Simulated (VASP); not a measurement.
# MgCd5O6 (P-3m1) in VASP: a series of runs

The runs below take MgCd5O6 through single point, with PBE.

All numbers are computed with VASP 6.6.1; they aren't measurements. Logs are shortened: lines on timing, memory, paths and dates and some standing lists are left out, and cuts for length are marked.

## Step 1: The cell of the first run

It takes space group P-3m1 (No. 164, trigonal). The conventional cell has a = 3.560 Å, b = 3.560 Å, c = 17.439 Å, α = 90.00°, β = 90.00°, γ = 120.00°. Within 3.3 Å of Mg (site symmetry -3m) lie 6 O at 2.52 Å. Cd (site symmetry 3m) has 6 O at 2.52 Å within 3.3 Å. Cd (site symmetry 3m) has 6 O at 2.52 Å within 3.3 Å. Within 3.3 Å of Cd (site symmetry -3m) lie 6 O at 2.52 Å. O (site symmetry 3m) has 3 Mg at 2.52 Å and 3 Cd at 2.52 Å within 3.3 Å. O (site symmetry 3m) has 6 Cd at 2.52 Å within 3.3 Å. Within 3.3 Å of O (site symmetry 3m) lie 6 Cd at 2.52 Å.

## Step 2: Single point, PBE, collinear spin, ferromagnetic start

INCAR reads:

```
SYSTEM = MgCd5O6
PREC     = Accurate       ! precision mode
ENCUT    = 520            ! plane-wave cutoff, eV
EDIFF    = 1E-6           ! SCF threshold, eV
ISMEAR   = 0              ! smearing method
SIGMA    = 0.1            ! smearing width, eV
LREAL    = .FALSE.        ! projectors in reciprocal space
LASPH    = .TRUE.         ! aspherical terms in the spheres
NELM     = 150            ! most SCF steps
ALGO     = Normal         ! electronic algorithm
ISIF     = 2              ! what is computed and relaxed
LWAVE    = .FALSE.        ! write WAVECAR
LCHARG   = .FALSE.        ! write CHGCAR
ISPIN    = 2              ! spin polarisation
MAGMOM   = 0 0 0 0 0 0 1 1 1 1 1 1 ! initial moments
LORBIT   = 11             ! projections on sites
GGA      = PE             ! functional
NBANDS   = 65             ! bands
```

KPOINTS reads:

```
Automatic mesh
0
G
  6 6 1
  0 0 0
```

POSCAR reads:

```
MgCd5O6
1.0
    3.5596915300      0.0000000000      0.0000000000
   -1.7798457700      3.0827833000      0.0000000000
    0.0000000000      0.0000000000     17.4388557900
Mg Cd O
1 5 6
Direct
    0.0000000000      0.0000000000      0.5000000000
    0.6666666700      0.3333333300      0.6666666700
    0.3333333300      0.6666666700      0.3333333300
    0.6666666700      0.3333333300      0.1666666700
    0.0000000000      0.0000000000      0.0000000000
    0.3333333300      0.6666666700      0.8333333300
    0.3333333300      0.6666666700      0.5833333300
    0.6666666700      0.3333333300      0.4166666700
    0.0000000000      0.0000000000      0.2500000000
    0.3333333300      0.6666666700      0.0833333300
    0.6666666700      0.3333333300      0.9166666700
    0.0000000000      0.0000000000      0.7500000000
```

Potentials or basis: VASP PAW PBE potentials, release 64 (Mg, Cd, O).

Launch:

```
$ cat potpaw_PBE.64/Mg/POTCAR potpaw_PBE.64/Cd/POTCAR potpaw_PBE.64/O/POTCAR > POTCAR
$ mpirun -np 1 vasp_std > vasp.out
```

OUTCAR:

```text
SYSTEM = MgCd5O6
   PREC = Accurate
   ENCUT = 520
   EDIFF = 1E-6
   ISMEAR = 0
   LREAL = .FALSE.
   LASPH = .TRUE.
   NELM = 150
   ISIF = 2
   ISPIN = 2
   LORBIT = 11
   GGA = PE

 ion  position               nearest neighbor table
   1  0.000  0.000  0.500-   7 2.52   8 2.52   8 2.52   7 2.52   8 2.52   7 2.52   2 3.56   3 3.56
                             3 3.56   2 3.56   2 3.56   3 3.56
   2  0.667  0.333  0.667-  12 2.52  12 2.52  12 2.52   7 2.52   7 2.52   7 2.52   6 3.56   6 3.56
                             6 3.56   1 3.56   1 3.56   1 3.56
   3  0.333  0.667  0.333-   9 2.52   9 2.52   9 2.52   8 2.52   8 2.52   8 2.52   4 3.56   4 3.56
                             4 3.56   1 3.56   1 3.56   1 3.56
   4  0.667  0.333  0.167-   9 2.52   9 2.52   9 2.52  10 2.52  10 2.52  10 2.52   3 3.56   3 3.56
                             3 3.56   5 3.56   5 3.56   5 3.56
   5  0.000  0.000  0.000-  10 2.52  11 2.52  11 2.52  10 2.52  11 2.52  10 2.52   4 3.56   6 3.56
                             6 3.56   4 3.56   4 3.56   6 3.56
   6  0.333  0.667  0.833-  12 2.52  12 2.52  12 2.52  11 2.52  11 2.52  11 2.52   2 3.56   2 3.56
                             2 3.56   5 3.56   5 3.56   5 3.56
   7  0.333  0.667  0.583-   1 2.52   1 2.52   1 2.52   2 2.52   2 2.52   2 2.52
   8  0.667  0.333  0.417-   1 2.52   1 2.52   1 2.52   3 2.52   3 2.52   3 2.52
   9  0.000  0.000  0.250-   3 2.52   4 2.52   4 2.52   3 2.52   4 2.52   3 2.52
  10  0.333  0.667  0.083-   5 2.52   5 2.52   5 2.52   4 2.52   4 2.52   4 2.52
  11  0.667  0.333  0.917-   5 2.52   5 2.52   5 2.52   6 2.52   6 2.52   6 2.52
  12  0.000  0.000  0.750-   2 2.52   6 2.52   2 2.52   6 2.52   2 2.52   6 2.52

  LATTYP: Found a hexagonal cell.
 ALAT       =     3.5596915300
 C/A-ratio  =     4.8989794883

  Lattice vectors:

 A1 = (   3.5596915300,   0.0000000000,   0.0000000000)
 A2 = (  -1.7798457700,   3.0827833000,   0.0000000000)
 A3 = (   0.0000000000,   0.0000000000,  17.4388557900)

Analysis of symmetry for initial positions (statically):
=====================================================================
 Subroutine PRICEL returns:
 Original cell was already a primitive cell.

 Routine SETGRP: Setting up the symmetry group for a
 hexagonal supercell.

 Subroutine GETGRP returns: Found 12 space group operations
 (whereof 12 operations were pure point group operations)
 out of a pool of 24 trial point group operations.

The static configuration has the point symmetry D_3d.

Analysis of symmetry for dynamics (positions and initial velocities):
=====================================================================
 Subroutine PRICEL returns:
 Original cell was already a primitive cell.

 Routine SETGRP: Setting up the symmetry group for a
 hexagonal supercell.

 Subroutine GETGRP returns: Found 12 space group operations
 (whereof 12 operations were pure point group operations)
 out of a pool of 24 trial point group operations.

The dynamic configuration has the point symmetry D_3d.

Analysis of structural, dynamic, and magnetic symmetry:
=====================================================================
 Subroutine PRICEL returns:
 Original cell was already a primitive cell.

 Routine SETGRP: Setting up the symmetry group for a
 hexagonal supercell.

 Subroutine GETGRP returns: Found 12 space group operations
 (whereof 12 operations were pure point group operations)
 out of a pool of 24 trial point group operations.

The overall configuration has the point symmetry D_3d.

 Subroutine INISYM returns: Found 12 space group operations
 (whereof 12 operations are pure point group operations),
 and found     1 'primitive' translations

----------------------------------------------------------------------------------------

                                     Primitive cell

  volume of cell :     191.3698

  direct lattice vectors                    reciprocal lattice vectors
     3.559691530  0.000000000  0.000000000     0.280923218  0.162191096  0.000000000
    -1.779845770  3.082783300  0.000000000     0.000000000  0.324382191  0.000000000
     0.000000000  0.000000000 17.438855790     0.000000000  0.000000000  0.057343212

  length of vectors
     3.559691530  3.559691537 17.438855790     0.324382191  0.324382191  0.057343212

  position of ions in fractional coordinates (direct lattice)
     0.000000000  0.000000000  0.500000000
     0.666666670  0.333333330  0.666666670
     0.333333330  0.666666670  0.333333330
     0.666666670  0.333333330  0.166666670
     0.000000000  0.000000000  0.000000000
     0.333333330  0.666666670  0.833333330
[... 82 lines left out ...]
   ISYM   =      2    0-nonsym 1-usesym 2-fastsym
   POTIM  = 0.5000    time-step for ionic-motion
   TEBEG  =    0.0;   TEEND  =   0.0 temperature during run
   PSTRESS=    0.0 pullay stress
   NELECT =      98.0000    total number of electrons
   NUPDOWN=      -1.0000    fix difference up-down
   EMIN   =  10.00;   EMAX   =-10.00  energy-range for DOS
   EFERMI =   0.00;   METHOD = LEGACY
   ISMEAR =     0;   SIGMA  =   0.10  broadening in eV -4-tet -1-fermi 0-gaus
   EFERMI_NEDOS =   21; number of points for ismear=-14 and -15
   IALGO  =     38    algorithm
   IMIX   =      4    mixing-type and parameters
     AMIX     =   0.40;   BMIX     =  1.00
     AMIX_MAG =   1.60;   BMIX_MAG =  1.00
  volume/ion in A,a.u.               =      15.95       107.62
  Fermi-wavevector in a.u.,A,eV,Ry     =   1.309762  2.475091 23.340477  1.715477
  Thomas-Fermi vector in A             =   2.440339
   LORBIT       =     11    0 simple, 1 ext, 2 COOP (PROOUT), +10 PAW based schemes
   GGA     = PE    functional components
   LHFCALC =     F    Hartree Fock is set to
   AEXX    =    0.0000 exact exchange contribution
   IVDW    =     0    specifies the selected vdW correction
   LEPSILON=     F    determine dielectric tensor
   LRPA    =     F    only Hartree local field effects (RPA)
 spin polarized calculation
 Gauss-broadening in eV      SIGMA  =   0.10
  energy-cutoff  :      520.00
  volume of cell :      191.37
 maximum number of plane-waves:      5201
 NGX is ok and might be reduce to    28
   NGX = 13   NGY = 13   NGZ = 65

 number of electron      97.9999992 magnetization       0.0212515

 number of electron      97.9999992 magnetization      -0.0005016

 Free energy of the ion-electron system (eV)
  ---------------------------------------------------
  ext. energy  EPLUGINS =         0.00000000
  ---------------------------------------------------
  free energy    TOTEN  =       -47.81368491 eV

  energy without entropy =      -47.80552631  energy(sigma->0) =      -47.80960561

 E-fermi :   0.4217     XC(G=0): -10.2852

 val. band max:        0.3313704301   @ k =   0.0000   0.0000   0.0000
 cond. band min:       1.5852745446   @ k =   0.1667   0.0000   0.0000
 fundamental gap:      1.2539041145
 Fermi energy:         0.4217278584

 spin component 1

 k-point     1 :       0.0000    0.0000    0.0000
  band No.  band energies     occupation
      1     -15.7200      1.00000
      2     -15.6128      1.00000
      3     -15.5358      1.00000
      4     -15.3678      1.00000
      5     -15.3396      1.00000
      6     -15.2000      1.00000
[... 437 lines left out ...]
     60       7.1979      0.00000
     61       7.1979      0.00000
 Fermi energy:         0.4217278584

 spin component 2

 k-point     1 :       0.0000    0.0000    0.0000
  band No.  band energies     occupation
      1     -15.7202      1.00000
      2     -15.6130      1.00000
      3     -15.5359      1.00000
      4     -15.3680      1.00000
      5     -15.3397      1.00000
      6     -15.2001      1.00000
[... 437 lines left out ...]
     60       7.1978      0.00000
     61       7.1978      0.00000
 [bands above 61 left out]

------------------------ aborting loop because EDIFF is reached ----------------------------------------

  FORCE on cell =-STRESS in cart. coord.  units (eV):
  Direction    XX          YY          ZZ          XY          YZ          ZX
  --------------------------------------------------------------------------------------
  -------------------------------------------------------------------------------------
  Total      -18.5797713    -18.5797713    -18.7317616      0.0000000      0.0000000     -0.0000000
  in kB     -155.5527152   -155.5527158   -156.8252020      0.0000003      0.0000000     -0.0000000
  external PRESSURE =    -155.9768777 kB  Pullay stress =       0.0000000 kB

 VOLUME and BASIS-vectors are now :
 -----------------------------------------------------------------------------
  energy-cutoff  :      520.00
  volume of cell :      191.37
      direct lattice vectors                 reciprocal lattice vectors
     3.559691530  0.000000000  0.000000000     0.280923218  0.162191096  0.000000000
    -1.779845770  3.082783300  0.000000000     0.000000000  0.324382191  0.000000000
     0.000000000  0.000000000 17.438855790     0.000000000  0.000000000  0.057343212

 POSITION                                       TOTAL-FORCE (eV/Angst)
 -----------------------------------------------------------------------------------
      0.00000      0.00000      8.71943         0.000000      0.000000      0.000000
      1.77985      1.02759     11.62590        -0.000000      0.000000     -0.050289
     -0.00000      2.05519      5.81295         0.000000     -0.000000      0.050289
      1.77985      1.02759      2.90648         0.000000     -0.000000      0.021066
      0.00000      0.00000      0.00000         0.000000      0.000000      0.000000
     -0.00000      2.05519     14.53238        -0.000000      0.000000     -0.021066
     -0.00000      2.05519     10.17267         0.000000     -0.000000     -0.888198
      1.77985      1.02759      7.26619        -0.000000      0.000000      0.888198
      0.00000      0.00000      4.35971         0.000000      0.000000     -0.013302
     -0.00000      2.05519      1.45324        -0.000000      0.000000     -0.011056
      1.77985      1.02759     15.98562         0.000000     -0.000000      0.011056
      0.00000      0.00000     13.07914         0.000000      0.000000      0.013302
 -----------------------------------------------------------------------------------
    total drift:                                0.000000      0.000000      0.000000

  FREE ENERGIE OF THE ION-ELECTRON SYSTEM (eV)
  ---------------------------------------------------
  free  energy   TOTEN  =       -47.8136849115 eV

  energy  without entropy=      -47.8055263105  energy(sigma->0) =      -47.80960561

 total charge

# of ion       s       p       d       tot
------------------------------------------
    1        0.109   0.074   0.021   0.204
    2        0.313   0.180   9.617  10.110
    3        0.313   0.180   9.617  10.110
    4        0.315   0.179   9.616  10.110
    5        0.315   0.179   9.615  10.110
    6        0.315   0.179   9.616  10.110
    7        1.565   3.289   0.000   4.855
    8        1.565   3.289   0.000   4.855
    9        1.577   3.267   0.000   4.844
   10        1.577   3.267   0.000   4.844
   11        1.577   3.267   0.000   4.844
   12        1.577   3.267   0.000   4.844
--------------------------------------------------
tot         11.120  20.618  48.101  79.839

 magnetization (x)

# of ion       s       p       d       tot
------------------------------------------
    1        0.000   0.000   0.000   0.000
    2        0.000   0.000  -0.000   0.000
    3        0.000   0.000  -0.000   0.000
    4        0.000   0.000  -0.000   0.000
    5       -0.000  -0.000   0.000  -0.000
    6        0.000   0.000  -0.000   0.000
    7       -0.000  -0.000   0.000  -0.000
    8       -0.000  -0.000   0.000  -0.000
    9       -0.000  -0.000   0.000  -0.000
   10       -0.000  -0.000   0.000  -0.000
   11       -0.000  -0.000   0.000  -0.000
   12       -0.000  -0.000   0.000  -0.000
--------------------------------------------------
tot          0.000  -0.000  -0.000  -0.000
```

It took 5.8 min on 1 thread of Intel Xeon 6975P-C, shared host; peak memory 0.47 GiB.

What came out:

- Free energy: -47.8137 eV
- Pressure: -15.6 GPa
- Largest force: 0.888 eV/Å
- Band gap on the k mesh: zero (filled and empty bands touch)
- Net moment: 0.00 μB per cell
- Valence electrons inside the program's atomic spheres: Mg 0.20; Cd 10.11; O 4.86, 4.84

Forces in eV/Å, atoms in the order of the input:
```
Mg   0.000  0.000  0.000
Cd   0.000  0.000 -0.050
Cd   0.000  0.000  0.050
Cd   0.000  0.000  0.021
Cd   0.000  0.000  0.000
Cd   0.000  0.000 -0.021
O    0.000  0.000 -0.888
O    0.000  0.000  0.888
O    0.000  0.000 -0.013
O    0.000  0.000 -0.011
O    0.000  0.000  0.011
O    0.000  0.000  0.013
```

Stress tensor (GPa, compression positive):
```
-15.56   0.00   0.00
  0.00 -15.56   0.00
  0.00   0.00 -15.68
```

Caveat: the k points lie up to 0.36 Å⁻¹ apart.

## Step 3: Single point, PBE

This run uses another cell than the first one, of 12.91 Å³/atom, 0.810 times its volume.

INCAR reads:

```
ALGO     = Normal         # electronic algorithm
EDIFF    = 1E-6           # SCF threshold, eV
ENCUT    = 600            # plane-wave cutoff, eV
GGA      = PE             # functional
GGA_COMPAT= False        
ISIF     = 2              # what is computed and relaxed
ISMEAR   = 0              # smearing method
LASPH    = True           # aspherical terms in the spheres
LCHARG   = False          # write CHGCAR
LREAL    = False          # projectors in reciprocal space
LWAVE    = False          # write WAVECAR
NBANDS   = 85             # bands
NELM     = 120            # most SCF steps
PREC     = Accurate       # precision mode
SIGMA    = 0.1            # smearing width, eV
```

KPOINTS reads:

```
k-points
0
Gamma
  6 6 1
```

POSCAR reads:

```
MgCd5O6
1.0
    3.3034984875      0.0000000027      0.0000000000
   -1.6517492461      2.8609136102      0.0000000000
    0.0000000000      0.0000000000     16.3960476686
Mg Cd O
1 5 6
Direct
    0.0000000000      0.0000000000      0.5000000000
    0.6666666667      0.3333333333      0.6572988481
    0.3333333333      0.6666666667      0.3427011519
    0.6666666667      0.3333333333      0.1713771268
    0.0000000000      0.0000000000      0.0000000000
    0.3333333333      0.6666666667      0.8286228732
    0.3333333333      0.6666666667      0.5691580355
    0.6666666667      0.3333333333      0.4308419645
    0.0000000000      0.0000000000      0.2570845669
    0.3333333333      0.6666666667      0.0856637391
    0.6666666667      0.3333333333      0.9143362609
    0.0000000000      0.0000000000      0.7429154331
```

Potentials or basis: VASP PAW PBE potentials, release 64 (Mg_sv, Cd_sv_GW, O).

Launch:

```
$ cat potpaw_PBE.64/Mg_sv/POTCAR potpaw_PBE.64/Cd_sv_GW/POTCAR potpaw_PBE.64/O/POTCAR > POTCAR
$ mpirun -np 1 vasp_std > vasp.out
```

Run time: 3.1 min. Hardware: 1 thread of AMD EPYC 7R43 (Zen 3), shared host; peak memory 0.34 GiB.

It converged, with:

```
Free energy            : -50.6921 eV
Pressure               : -0.7 GPa
Largest force          : 0.013 eV/Å
Band gap on the k mesh : zero (filled and empty bands touch)
```

Forces on the atoms (eV/Å):
```
Mg   0.000  0.000  0.000
Cd   0.000  0.000  0.003
Cd   0.000  0.000 -0.003
Cd   0.000  0.000  0.000
Cd   0.000  0.000  0.000
Cd   0.000  0.000  0.000
O    0.000  0.000  0.013
O    0.000  0.000 -0.013
O    0.000  0.000  0.000
O    0.000  0.000  0.001
O    0.000  0.000 -0.001
O    0.000  0.000  0.000
```

Levels at points of the mesh, in eV from the Fermi level:
| k point | band 70 | band 71 | band 72 | band 73 | band 74 | band 75 | band 76 | band 77 |
| --- | --- | --- | --- | --- | --- | --- | --- | --- |
| (0.00, 0.00, 0.00) | -0.24 | -0.24 | -0.11 | -0.08 | -0.08 | 1.62 | 1.98 | 3.76 |
| (0.50, 0.00, 0.00) | -0.78 | -0.53 | -0.11 | -0.08 | 3.98 | 4.48 | 4.70 | 5.10 |

Caveat: the k points lie up to 0.38 Å⁻¹ apart; the cutoff is under 1.25 times the usual one of these potentials, so pressure, stress and relaxed cells hold a basis-set (Pulay) error.

The «fundamental gap» in VASP's log is the distance between the sampled levels on either side of the Fermi energy, which even a metal has on a finite mesh.

Follow-up:

There is a fault in the input of one of the VASP runs behind these results (MgCd5O6, PBE, 6×6×1 mesh, Mg_sv Cd_sv_GW). ENCUT = 600 eV leaves little margin over the default cutoff (ENMAX) of the Mg_sv potential. An incomplete basis shows most in the stress, where it acts as a false pressure (Pulay stress), and so also in a relaxed cell. The usual choice for stresses is about 1.3 times the largest ENMAX.

The run was repeated with this line in the INCAR, all else as before:

```
ENCUT = 650
```

|  | first run | second run |
| --- | --- | --- |
| pressure (GPa) | -0.73 | -0.35 |
| largest force on an atom (eV/Å) | 0.013 | 0.011 |

With the change the pressure rises by 0.38 GPa. As far as this setting goes, the second run's values are the better ones. The other settings and the input cell are as before, and weren't tested.

Both runs used VASP 6.6.1, the later one in a build with local bug fixes that don't change this comparison. The second took 159 s on one core of an Intel Xeon 6975P-C, on a shared host.
